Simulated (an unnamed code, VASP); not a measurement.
# Te2W in two plane-wave programs

One calculation is typed for both programs; each brings its own data sets. How far apart do they land? The cell is taken from a series of runs on this material, whose earlier steps may have relaxed, scaled, displaced or heated it; both programs get it as it stands.

Program: the unnamed code. Level of theory: plane waves, with VASP 6.6.1 beside it; LDA. Results are calculated unless marked as measured.

### 1. Set-up

The cell holds 3 atoms: 1 W and 2 Te. Cell: a = 3.449 Å, b = 3.423 Å, c = 30.424 Å, α = 90.0°, β = 90.0°, γ = 120.2°. Vacuum lies along c.

Coordinates:

```cif
data_structure
_symmetry_space_group_name_H-M 'P 1'
_symmetry_Int_Tables_number 1
_cell_length_a 3.4485
_cell_length_b 3.4230
_cell_length_c 30.4240
_cell_angle_alpha 90.000
_cell_angle_beta 90.000
_cell_angle_gamma 120.247
_cell_volume 310.24
loop_
_atom_site_label
_atom_site_type_symbol
_atom_site_fract_x
_atom_site_fract_y
_atom_site_fract_z
_atom_site_occupancy
W1 W 0.00000 0.00000 0.32869 1
Te2 Te 0.33446 0.66891 0.38945 1
Te3 Te 0.66554 0.33109 0.26792 1
```

### 2. VASP: zone-centre phonons, LDA

Second derivatives magnify differences that forces hide, and they need a tight electronic threshold.

Lines of VASP's logs that name or quote its potential files are left out.

Contents of INCAR:

```
SYSTEM = Te2W
PREC = Accurate
ENCUT = 600
EDIFF = 1E-08
NELM = 120
ISMEAR = 1
SIGMA = 0.2
LREAL = .FALSE.
ALGO = Normal
GGA = CA
NBANDS = 15
LASPH = .TRUE.
LORBIT = 11
LWAVE = .FALSE.
LCHARG = .FALSE.
ISIF = 2
LDIPOL = .TRUE.
IDIPOL = 3
DIPOL = 0.5 0.5 0.329
LVHAR = .TRUE.
IBRION = 8
GGA_COMPAT = .FALSE.
NELMDL = -8
KPAR = 2
```

Contents of POSCAR:

```
Te2W
1.0
    3.4485297149      0.0000000000      0.0000000000
   -1.7242648574      2.9569448899      0.0000000000
    0.0000000000      0.0000000000     30.4240000000
W Te
1 2
Direct
    0.0000000000      0.0000000000      0.3286878780
    0.3344553214      0.6689106428      0.3894541914
    0.6655446786      0.3310893572      0.2679215646
```

Contents of KPOINTS:

```
Automatic mesh
0
Gamma
15 15 1
0 0 0
```

PAW data sets: W and Te (LDA family, release 64).

Launch:

```bash
> mpirun -np 2 vasp_std
```

Numbers of over 12 decimals in the logs are rounded to 6 here.

Log:

```text
[banner, memory and clock lines left out]
running    2 mpi-ranks, on    1 nodes
 distrk:  each k-point on    1 cores,    2 groups
 distr:  one band on    1 cores,    1 groups

 POSCAR found type information on POSCAR W Te
 POSCAR found :  2 types and       3 ions
 LDA part: xc-table for (Slater(with rela. corr.)+CA(PZ))
 , standard interpolation
 POSCAR, INCAR and KPOINTS ok, starting setup
 FFT: planning ... GRIDC
 FFT: planning ... GRID_SOFT
 FFT: planning ... GRID
 WAVECAR not read
 entering main loop
       N       E                     dE             d eps       ncg     rms          rms(c)
DAV:   1     0.124815183071E+03    0.12482E+03   -0.56733E+03  1920   0.920E+02
DAV:   2    -0.729870350584E+01   -0.13211E+03   -0.12384E+03  3320   0.145E+02
DAV:   3    -0.216776908667E+02   -0.14379E+02   -0.14182E+02  2676   0.581E+01
DAV:   4    -0.221031767720E+02   -0.42549E+00   -0.42351E+00  2561   0.131E+01
DAV:   5    -0.221170445125E+02   -0.13868E-01   -0.13864E-01  3032   0.226E+00
DAV:   6    -0.221172317198E+02   -0.18721E-03   -0.18720E-03  2663   0.225E-01
DAV:   7    -0.221172380959E+02   -0.63761E-05   -0.63760E-05  3131   0.371E-02
DAV:   8    -0.221172382076E+02   -0.11165E-06   -0.11157E-06  2721   0.387E-03    0.200E+01
DAV:   9    -0.215963558679E+02    0.52088E+00   -0.13909E+00  2417   0.661E+00    0.913E+00
DAV:  10    -0.215195936694E+02    0.76762E-01   -0.12776E+00  2424   0.671E+00    0.355E+00
DAV:  11    -0.213924934719E+02    0.12710E+00   -0.28958E-01  2284   0.372E+00    0.954E-01
DAV:  12    -0.213917080404E+02    0.78543E-03   -0.58185E-02  2522   0.138E+00    0.551E-01
DAV:  13    -0.213902365373E+02    0.14715E-02   -0.58000E-03  2459   0.515E-01    0.160E-01
DAV:  14    -0.213903168410E+02   -0.80304E-04   -0.70377E-04  2494   0.171E-01    0.108E-01
[...]
DAV:  24    -0.213913290160E+02   -0.27895E-05   -0.39310E-08  2145   0.689E-04    0.588E-04
DAV:  25    -0.213913305242E+02   -0.15082E-05   -0.34854E-08  2109   0.876E-04    0.794E-04
DAV:  26    -0.213913314949E+02   -0.97065E-06   -0.23372E-08  2074   0.701E-04    0.501E-04
DAV:  27    -0.213913318053E+02   -0.31045E-06   -0.36597E-09  1936   0.431E-04    0.260E-04
DAV:  28    -0.213913318960E+02   -0.90635E-07   -0.89584E-10  1779   0.192E-04    0.179E-04
DAV:  29    -0.213913319859E+02   -0.89889E-07   -0.72247E-10  1649   0.152E-04    0.132E-04
DAV:  30    -0.213913319967E+02   -0.10807E-07    0.50021E-10  1884   0.927E-05    0.100E-04
DAV:  31    -0.213913320066E+02   -0.98918E-08    0.70573E-10  1583   0.576E-05
   1 F= -.21391332E+02 E0= -.21392669E+02  d E =0.401197E-02
 Linear response reoptimize wavefunctions to high precision
DAV:   1    -0.213913320104E+02   -0.38370E-08    0.78941E-10  1863   0.367E-05
DAV:   2    -0.213913320104E+02    0.54570E-11    0.82795E-10  1597   0.142E-05
 Linear response DOF=           6
 Linear response progress:
  Degree of freedom:   1/  6
       N       E                     dE             d eps       ncg     rms          rms(c)
RMM:   1    -0.119069924479E+00   -0.11907E+00   -0.97649E-02  3164   0.173E+00
RMM:   2    -0.116904839010E+00    0.21651E-02   -0.25114E-03  2948   0.258E-01    0.104E-01
RMM:   3    -0.116650581414E+00    0.25426E-03   -0.15861E-04  3095   0.684E-02    0.594E-02
RMM:   4    -0.116622157773E+00    0.28424E-04   -0.17197E-04  3013   0.750E-02    0.808E-03
RMM:   5    -0.116645369664E+00   -0.23212E-04   -0.23010E-06  3316   0.101E-02    0.287E-03
RMM:   6    -0.116651815725E+00   -0.64461E-05   -0.19867E-07  3374   0.241E-03    0.888E-04
RMM:   7    -0.116651578078E+00    0.23765E-06   -0.13164E-08  3372   0.862E-04    0.428E-04
RMM:   8    -0.116650193048E+00    0.13850E-05   -0.48972E-09  3461   0.281E-04    0.126E-04
RMM:   9    -0.116649890769E+00    0.30228E-06   -0.19844E-09  3508   0.956E-05    0.381E-05
RMM:  10    -0.116649947160E+00   -0.56391E-07    0.57513E-10  3501   0.306E-05    0.860E-06
RMM:  11    -0.116649976974E+00   -0.29814E-07   -0.61477E-10  3619   0.102E-05    0.247E-06
RMM:  12    -0.116649981828E+00   -0.48543E-08    0.13921E-09  3223   0.402E-06    0.151E-06
 first order change of Fermi-energy   0.48225E-03
 force on displaced ion       1 direction 1 :  -9.122   0.000   0.000
 Linear response progress:
  Degree of freedom:   2/  6
       N       E                     dE             d eps       ncg     rms          rms(c)
RMM:   1    -0.119103080009E+00   -0.11910E+00   -0.96654E-02  3184   0.173E+00
RMM:   2    -0.117050466879E+00    0.20526E-02   -0.24959E-03  2938   0.256E-01    0.105E-01
RMM:   3    -0.116777939741E+00    0.27253E-03   -0.16470E-04  3077   0.696E-02    0.597E-02
RMM:   4    -0.116736786890E+00    0.41153E-04   -0.18135E-04  3011   0.768E-02    0.824E-03
RMM:   5    -0.116761089913E+00   -0.24303E-04   -0.24205E-06  3338   0.102E-02    0.331E-03
RMM:   6    -0.116767860451E+00   -0.67705E-05   -0.35434E-07  3362   0.304E-03    0.133E-03
RMM:   7    -0.116768694906E+00   -0.83445E-06   -0.37997E-08  3379   0.116E-03    0.434E-04
RMM:   8    -0.116767069222E+00    0.16257E-05   -0.52125E-09  3512   0.341E-04    0.154E-04
RMM:   9    -0.116766663462E+00    0.40576E-06   -0.21772E-09  3494   0.106E-04    0.521E-05
RMM:  10    -0.116766681781E+00   -0.18319E-07   -0.67253E-09  3510   0.304E-05    0.320E-05
[...]
RMM:   9    -0.148587822583E+00   -0.12035E-04   -0.50577E-07  3281   0.220E-03    0.120E-03
RMM:  10    -0.148606168199E+00   -0.18346E-04   -0.86294E-07  3231   0.276E-03    0.631E-04
RMM:  11    -0.148614921396E+00   -0.87532E-05   -0.38362E-07  3472   0.157E-03    0.346E-04
RMM:  12    -0.148619774748E+00   -0.48534E-05   -0.79947E-07  3564   0.177E-03    0.228E-04
RMM:  13    -0.148620243081E+00   -0.46833E-06    0.52539E-07  3555   0.536E-04    0.138E-04
RMM:  14    -0.148618696775E+00    0.15463E-05    0.30646E-07  3599   0.818E-04    0.124E-04
[...]
RMM:  18    -0.148615502858E+00    0.29332E-06    0.35819E-08  3544   0.504E-05    0.733E-06
RMM:  19    -0.148615443977E+00    0.58881E-07   -0.47941E-09  3490   0.195E-05    0.372E-06
RMM:  20    -0.148615480416E+00   -0.36439E-07    0.14199E-09  3313   0.125E-05    0.133E-06
RMM:  21    -0.148615528775E+00   -0.48358E-07   -0.24502E-09  3111   0.570E-06    0.123E-06
RMM:  22    -0.148615631309E+00   -0.10253E-06    0.60301E-10  3069   0.442E-06    0.724E-07
RMM:  23    -0.148615659993E+00   -0.28684E-07    0.23178E-09  2660   0.333E-06    0.469E-07
RMM:  24    -0.148615676050E+00   -0.16058E-07    0.22750E-09  2492   0.281E-06    0.125E-07
RMM:  25    -0.148615676921E+00   -0.87023E-09    0.19078E-09  2052   0.226E-06    0.885E-08
 first order change of Fermi-energy   0.58913E-01
 force on displaced ion       1 direction 3 :  -0.000  -0.115 -15.366
 Linear response progress:
  Degree of freedom:   4/  6
       N       E                     dE             d eps       ncg     rms          rms(c)
RMM:   1    -0.378716532418E-01   -0.37872E-01    0.16005E-02  8038   0.104E+00
RMM:   2    -0.373583170655E-01    0.51334E-03   -0.14249E-03  5604   0.252E-01    0.695E-02
RMM:   3    -0.373597924896E-01   -0.14754E-05   -0.83105E-05  5619   0.557E-02    0.402E-02
RMM:   4    -0.373616463802E-01   -0.18539E-05   -0.15361E-05  5772   0.217E-02    0.135E-02
RMM:   5    -0.373613907325E-01    0.25565E-06   -0.16349E-06  5989   0.689E-03    0.246E-03
RMM:   6    -0.373521400661E-01    0.92507E-05   -0.24572E-07  5851   0.322E-03    0.577E-04
RMM:   7    -0.373518990090E-01    0.24106E-06    0.14653E-08  6228   0.605E-04    0.512E-04
RMM:   8    -0.373517382591E-01    0.16075E-06   -0.23445E-08  6114   0.214E-04    0.219E-04
RMM:   9    -0.373516359094E-01    0.10235E-06    0.46310E-09  6176   0.801E-05    0.357E-05
RMM:  10    -0.373516064955E-01    0.29414E-07   -0.85321E-09  6361   0.243E-05    0.158E-05
RMM:  11    -0.373515917254E-01    0.14770E-07   -0.10561E-08  6204   0.954E-06    0.534E-06
RMM:  12    -0.373515856482E-01    0.60771E-08   -0.40948E-09  5890   0.462E-06    0.895E-07
 first order change of Fermi-energy  -0.28449E-03
 force on displaced ion       2 direction 1 :  -5.580   0.003  -0.000
 Linear response progress:
  Degree of freedom:   5/  6
       N       E                     dE             d eps       ncg     rms          rms(c)
RMM:   1    -0.376524744248E-01   -0.37652E-01    0.14587E-02  4535   0.103E+00
RMM:   2    -0.370709579198E-01    0.58152E-03   -0.13989E-03  3150   0.250E-01    0.688E-02
RMM:   3    -0.370720573766E-01   -0.10995E-05   -0.78225E-05  3183   0.551E-02    0.398E-02
RMM:   4    -0.370730773083E-01   -0.10199E-05   -0.13061E-05  3258   0.214E-02    0.136E-02
RMM:   5    -0.370729388519E-01    0.13846E-06   -0.10637E-06  3411   0.730E-03    0.290E-03
RMM:   6    -0.370683187329E-01    0.46201E-05   -0.62358E-07  3336   0.316E-03    0.160E-03
RMM:   7    -0.370638928258E-01    0.44259E-05   -0.44718E-08  3365   0.144E-03    0.492E-04
RMM:   8    -0.370636082351E-01    0.28459E-06    0.18563E-08  3560   0.302E-04    0.291E-04
RMM:   9    -0.370634971478E-01    0.11109E-06   -0.33130E-09  3480   0.100E-04    0.709E-05
RMM:  10    -0.370634800207E-01    0.17127E-07    0.11954E-08  3490   0.343E-05    0.355E-05
RMM:  11    -0.370634574506E-01    0.22570E-07    0.52478E-09  3535   0.136E-05    0.963E-06
RMM:  12    -0.370634514544E-01    0.59962E-08    0.75100E-10  3494   0.577E-06    0.275E-06
 first order change of Fermi-energy  -0.15564E-01
 force on displaced ion       2 direction 2 :  -0.000  -5.658  -0.056
 Linear response progress:
  Degree of freedom:   6/  6
       N       E                     dE             d eps       ncg     rms          rms(c)
RMM:   1    -0.132069096174E+00   -0.13207E+00   -0.72437E-02  5656   0.173E+00
RMM:   2    -0.901011556954E-01    0.41968E-01   -0.11579E-02  3278   0.665E-01    0.298E-01
RMM:   3    -0.851161587890E-01    0.49850E-02   -0.24798E-02  3616   0.519E-01    0.241E-01
[... 4 lines left out ...]
RMM:   8    -0.827842779922E-01   -0.77633E-04   -0.40131E-06  3321   0.852E-03    0.324E-03
RMM:   9    -0.827996023651E-01   -0.15324E-04   -0.49861E-07  3386   0.317E-03    0.170E-03
RMM:  10    -0.828727323921E-01   -0.73130E-04   -0.30676E-06  3364   0.554E-03    0.123E-03
RMM:  11    -0.828782704366E-01   -0.55380E-05   -0.19116E-07  3403   0.135E-03    0.881E-04
RMM:  12    -0.829017839234E-01   -0.23513E-04   -0.96790E-07  3495   0.233E-03    0.434E-04
RMM:  13    -0.829044678331E-01   -0.26839E-05   -0.51540E-07  3549   0.667E-04    0.257E-04
RMM:  14    -0.829063418005E-01   -0.18740E-05   -0.92665E-07  3723   0.160E-03    0.183E-04
[...]
RMM:  19    -0.829019154395E-01    0.11844E-06   -0.11411E-07  3544   0.398E-05    0.895E-06
RMM:  20    -0.829018674445E-01    0.47995E-07   -0.22378E-08  3452   0.246E-05    0.471E-06
RMM:  21    -0.829019313373E-01   -0.63893E-07   -0.70148E-09  3294   0.105E-05    0.329E-06
RMM:  22    -0.829020046099E-01   -0.73273E-07   -0.53473E-09  3158   0.648E-06    0.219E-06
RMM:  23    -0.829021250774E-01   -0.12047E-06   -0.82996E-09  3160   0.548E-06    0.213E-06
RMM:  24    -0.829021888555E-01   -0.63778E-07   -0.24648E-09  2868   0.361E-06    0.740E-07
RMM:  25    -0.829022259528E-01   -0.37097E-07    0.43550E-10  2749   0.380E-06    0.419E-07
RMM:  26    -0.829022340826E-01   -0.81298E-08    0.22693E-10  2271   0.285E-06    0.160E-07
 first order change of Fermi-energy  -0.19142E+00
 force on displaced ion       2 direction 3 :  -0.000  -0.058 -13.204
 Linear response finished
```

Parts of OUTCAR (step 2):

```text
ion  position               nearest neighbor table
   1  0.000  0.000  0.329-   3 2.71   2 2.71   3 2.71   2 2.71   3 2.71   2 2.71
   2  0.334  0.669  0.389-   1 2.71   1 2.71   1 2.71
   3  0.666  0.331  0.268-   1 2.71   1 2.71   1 2.71

  LATTYP: Found a base centered orthorhombic cell.
 ALAT       =     3.4485297149
 B/A-ratio  =     1.7149017897
 C/A-ratio  =     8.8223105251

 Subroutine GETGRP returns: Found  4 space group operations
 (whereof  2 operations were pure point group operations)

The static configuration has the point symmetry C_1h.
 The point group associated with its full space group is C_2h.

 Found     64 irreducible k-points:

   k-points           NKPTS =     64   k-points in BZ     NKDIM =     64   number of bands    NBANDS=     15

   dimension x,y,z NGX =    28 NGY =   28 NGZ =  250
   dimension x,y,z NGXF=    56 NGYF=   56 NGZF=  500

   ENCUT  =  600.0 eV  44.10 Ry    6.64 a.u.   6.89  6.84 60.76*2*pi/ulx,y,z

   NELECT =      18.0000    total number of electrons

 k-points in reciprocal lattice and weights: Automatic mesh
   0.00000000  0.00000000  0.00000000       0.004
   0.06666667 -0.00000000  0.00000000       0.018
   0.13333333 -0.00000000  0.00000000       0.018
   0.20000000 -0.00000000  0.00000000       0.018
   0.26666667 -0.00000000  0.00000000       0.018
   0.33333333 -0.00000000  0.00000000       0.018
   0.40000000 -0.00000000  0.00000000       0.018
   0.46666667 -0.00000000  0.00000000       0.018
   0.00000000  0.06666667  0.00000000       0.009
[...]
0.00000000  0.46666667  0.00000000       0.009
   0.06666667  0.46666667  0.00000000       0.009

 dipolmoment           0.000000      0.000000     -0.000000 electrons x Angstroem

 average (electrostatic) potential at core
       1 -47.8473       2 -97.0333       3 -97.0333

  Total       -0.7280137     -0.0491987     -0.0391963     -0.0000000     -0.0021767     -0.0000000
  in kB       -3.7597298     -0.2540801     -0.2024243     -0.0000000     -0.0112414     -0.0000000
  external PRESSURE =      -1.4054114 kB  Pullay stress =       0.0000000 kB

  energy-cutoff  :      600.00
  volume of cell :      310.24
      direct lattice vectors                 reciprocal lattice vectors
     3.448529715  0.000000000  0.000000000     0.289978653  0.169093446  0.000000000
    -1.724264857  2.956944890  0.000000000     0.000000000  0.338186891  0.000000000
     0.000000000  0.000000000 30.424000000     0.000000000  0.000000000  0.032868788

 POSITION                                       TOTAL-FORCE (eV/Angst)
 -----------------------------------------------------------------------------------
      0.00000      0.00000     10.00000         0.000000      0.000000      0.000000
      0.00000      1.97793     11.84875        -0.000000     -0.000626     -0.009054
      1.72426      0.97901      8.15125         0.000000      0.000626      0.009054
 -----------------------------------------------------------------------------------
    total drift:                                0.000000      0.000000     -0.000002

 Eigenvectors and eigenvalues of the dynamical matrix
 ----------------------------------------------------

   1 f  =    6.732479 THz    42.301415 2PiTHz  224.571339 cm-1    27.843285 meV
             X         Y         Z           dx          dy          dz
      0.000000  0.000000 10.000000    -0.000000   -0.008075   -0.677396
      0.000000  1.977932 11.848754     0.000000    0.004662    0.520109
      1.724265  0.979013  8.151246     0.000000    0.004662    0.520109

   2 f  =    5.135624 THz    32.268080 2PiTHz  171.305991 cm-1    21.239226 meV
             X         Y         Z           dx          dy          dz
      0.000000  0.000000 10.000000    -0.000000   -0.000000    0.000000
      0.000000  1.977932 11.848754     0.000000    0.006139    0.707080
      1.724265  0.979013  8.151246    -0.000000   -0.006139   -0.707080

   3 f  =    4.624375 THz    29.055804 2PiTHz  154.252543 cm-1    19.124869 meV
             X         Y         Z           dx          dy          dz
      0.000000  0.000000 10.000000     0.000000    0.762447   -0.005957
      0.000000  1.977932 11.848754    -0.000000   -0.457473    0.006140
      1.724265  0.979013  8.151246    -0.000000   -0.457473    0.006140

   4 f  =    4.567134 THz    28.696147 2PiTHz  152.343181 cm-1    18.888139 meV
             X         Y         Z           dx          dy          dz
      0.000000  0.000000 10.000000    -0.762446    0.000000   -0.000000
      0.000000  1.977932 11.848754     0.457534   -0.000000    0.000000
      1.724265  0.979013  8.151246     0.457534   -0.000000    0.000000

   5 f  =    3.566692 THz    22.410186 2PiTHz  118.972036 cm-1    14.750646 meV
             X         Y         Z           dx          dy          dz
      0.000000  0.000000 10.000000     0.000000   -0.000000    0.000000
      0.000000  1.977932 11.848754     0.000000    0.707080   -0.006139
      1.724265  0.979013  8.151246    -0.000000   -0.707080    0.006139

   6 f  =    3.555486 THz    22.339777 2PiTHz  118.598245 cm-1    14.704302 meV
             X         Y         Z           dx          dy          dz
      0.000000  0.000000 10.000000    -0.000000   -0.000000   -0.000000
      0.000000  1.977932 11.848754     0.707107   -0.000000    0.000000
      1.724265  0.979013  8.151246    -0.707107    0.000000   -0.000000

   7 f/i=    0.000321 THz     0.002020 2PiTHz    0.010723 cm-1     0.001329 meV
             X         Y         Z           dx          dy          dz
      0.000000  0.000000 10.000000     0.647051    0.000000    0.000000
      0.000000  1.977932 11.848754     0.539131    0.000000    0.000000
      1.724265  0.979013  8.151246     0.539131    0.000000    0.000000

   8 f/i=    0.000655 THz     0.004114 2PiTHz    0.021838 cm-1     0.002708 meV
             X         Y         Z           dx          dy          dz
      0.000000  0.000000 10.000000    -0.000000    0.646996    0.001045
      0.000000  1.977932 11.848754    -0.000000    0.539163    0.000870
      1.724265  0.979013  8.151246    -0.000000    0.539163    0.000870

   9 f/i=    0.830636 THz     5.219037 2PiTHz   27.707018 cm-1     3.435231 meV
             X         Y         Z           dx          dy          dz
      0.000000  0.000000 10.000000     0.000000    0.002180   -0.735594
      0.000000  1.977932 11.848754     0.000000    0.000178   -0.479008
      1.724265  0.979013  8.151246     0.000000    0.000178   -0.479008

 ELASTIC MODULI CONTR FROM IONIC RELAXATION (kBar)
 Direction    XX          YY          ZZ          XY          YZ          ZX
 --------------------------------------------------------------------------------
 XX        -129.6739    -72.3627   -221.6473     -0.0000     76.8582      0.0000
 YY         -72.3627   -127.5048   -218.8858     -0.0000    -79.7557     -0.0000
 ZZ        -221.6473   -218.8858   -482.8765     -0.0000     -2.6412     -0.0000
 XY          -0.0000     -0.0000     -0.0000    -27.0232     -0.0000     72.8023
 YZ          76.8582    -79.7557     -2.6412     -0.0000   -218.2036     -0.0000
 ZX           0.0000     -0.0000     -0.0000     72.8023     -0.0000   -196.1340
 --------------------------------------------------------------------------------

 vacuum level on the upper side and lower side of the slab         2.906         2.906
```

This run has no spin polarisation, so a moment on W, if there is one, isn't seen. Energies printed during the response cycles are not total energies of the cell. The data set W keeps the semicore shell frozen, which is cheaper and a little less accurate.

### Rerun: the dipole correction in a response run

The input of VASP's phonon run in step 2 combines linear response (IBRION = 8) with the dipole correction (LDIPOL). VASP doesn't warn of that, but in this version the combination can spoil the modes that move atoms along the normal. The modes show it: a free slab can be moved in any direction at no cost, so three of them must be zero, yet only two lie within 10 cm⁻¹ of zero.

The rerun leaves the dipole correction out. Changes to INCAR:

```diff
-LDIPOL = .TRUE.
-IDIPOL = 3
-DIPOL = 0.5 0.5 0.329
-LVHAR = .TRUE.
-KPAR = 2
+KPAR = 8
```

KPAR shares the k points among the ranks. The runs of the test:

| run | LDIPOL |
| --- | --- |
| first run | on |
| rerun | off |
| finite displacements | on |

The modes in cm⁻¹, with imaginary ones negative and each column sorted, so that a row need not be the same vibration throughout:

| no. | first run | rerun | finite displacements |
| --- | --- | --- | --- |
| 1 | -27.7 | -0.1 | 0.0 |
| 2 | 0.0 | 0.0 | 0.0 |
| 3 | 0.0 | 0.0 | 0.0 |
| 4 | 118.6 | 118.6 | 118.6 |
| 5 | 119.0 | 119.0 | 119.0 |
| 6 | 152.3 | 152.3 | 152.3 |
| 7 | 154.3 | 154.3 | 154.3 |
| 8 | 171.3 | 171.3 | 171.3 |
| 9 | 224.6 | 218.0 | 217.6 |

Finite displacements (IBRION = 6) are an independent check, and do work with the dipole correction. Row by row, the rerun and that check differ by at most 0.4 cm⁻¹. The first run was on 2 MPI ranks of Intel Xeon Platinum 8488C (Sapphire Rapids), shared host. The new runs used another build of VASP 6.6.1, on 8 MPI ranks of AMD EPYC (Zen 4) in a virtual machine, shared host.

Row by row, the first run and the rerun differ most at no. 1 (-27.7 against -0.1 cm⁻¹) and no. 9 (224.6 against 218.0 cm⁻¹). The new values replace the first ones. The other numbers above are still those of the first settings.

[end of part 1 of 2]

[Lines on the potential files, build, host, timing and source positions are cut from VASP's logs without a mark.]

[Logs are printed without paths, hosts, clocks, repeated set-up lines and the standing remarks that a program may print on its own settings, such as how far it seeks lower states.]

[Hosts, paths, dates, database ids (printed as entryN), source tags and the programs' standing remarks are cut or masked in the printed files.]

[VASP runs that did not converge can be left out without a line of their own.]
